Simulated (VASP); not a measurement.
Set up this calculation in VASP 6.6.1, as the native input.

* Task: relaxation of cell and atoms
* Functional: PBE
* Potentials or basis: VASP PAW PBE potentials, release 64 (Cs_sv, Hf_pv)
* Cutoff: 600 eV
* k mesh: 4 × 4 × 4
* Occupations: gaussian, width 0.1 eV
* Spin: no spin polarisation
* Dipole correction: no
* Further INCAR settings: ALGO = Normal; EDIFF = 1e-07; IBRION = 2; EDIFFG = -0.04; NSW = 90; ISIF = 3

The structure of Cs3Hf lies in POSCAR:

```
Cs3Hf
1.0
    5.3415385692      0.0000000000      0.0000000000
    0.0000000000      5.3415385692      0.0000000000
    0.0000000000      0.0000000000      5.3415385692
Cs Hf
3 1
Direct
    0.0000000000      0.5000000000      0.5000000000
    0.5000000000      0.0000000000      0.5000000000
    0.5000000000      0.5000000000      0.0000000000
    0.0000000000      0.0000000000      0.0000000000
```

The input as run:

INCAR

```
  PREC = Accurate
  ENCUT = 600
  EDIFF = 1E-7
  ISMEAR = 0
  SIGMA = 0.1
  LREAL = F
  LASPH = T
  NELM = 100
  ALGO = Normal
  ISIF = 3
  LWAVE = F
  LCHARG = F
  GGA = PE
  IBRION = 2
  NSW = 90
  EDIFFG = -0.04
```

KPOINTS

```
regular mesh
0
Gamma
  4 4 4
```

Potentials or basis: VASP PAW PBE potentials, release 64 (Cs_sv, Hf_pv).

Command:

```console
$ cat potpaw_PBE.64/Cs_sv/POTCAR potpaw_PBE.64/Hf_pv/POTCAR > POTCAR
$ mpirun -np 1 vasp_std > vasp.out
```

Results of the run:

```json
{
  "Relaxed volume": "63.84 Å³/atom",
  "Relaxed cell": "a = 6.344 Å, b = 6.344 Å, c = 6.344 Å, α = 90.00°, β = 90.00°, γ = 90.00°",
  "Space group after relaxing (to 0.1 Å)": "Pm-3m (No. 221)",
  "Energy gained by relaxing": "242.9 meV/atom",
  "Ionic steps": "5",
  "Pressure after relaxing": "0.0 GPa"
}
```

Caveat: the volume moved by over 15 % at a fixed basis, so the end points are rough; the highest band isn't always empty, so the run may have too few bands.

Wall time 7.2 min on 1 thread of Oxide Virtual Turin-like Processor, with other jobs on the host, peak memory 0.31 GiB.

Refining the calculation:

There is a warning in the output of the VASP run above:

```
Your highest band is occupied at some k-points! Unless you are
performing a calculation for an insulator or semiconductor, without
unoccupied bands, you have included TOO FEW BANDS!! Please increase
the parameter NBANDS in file INCAR to ensure that the highest band
is unoccupied at all k-points. It is always recommended to include
a few unoccupied bands to accelerate the convergence of
molecular-dynamics runs (even for insulators or semiconductors),
since the presence of unoccupied bands improves wavefunction
prediction and helps to suppress 'band-crossings'.
```

With 22 bands the highest one wasn't always empty. A run without an empty band can't tell whether further states should be occupied, and if they should, its results are off.

The run was repeated with this line in the INCAR, all else as before:

```
NBANDS = 31
```

The warning no longer appears.

|  | first run | second run |
| --- | --- | --- |
| relaxed volume per atom (Å³) | 63.84 | 63.82 |
| relaxed length of the first cell vector (Å) | 6.344 | 6.343 |

Here the values hardly move, which could only be known by checking.

Both runs used VASP 6.6.1, the later one in a build with local bug fixes. The second took 238 s on one core of an Intel Xeon 6975P-C, on a shared host.
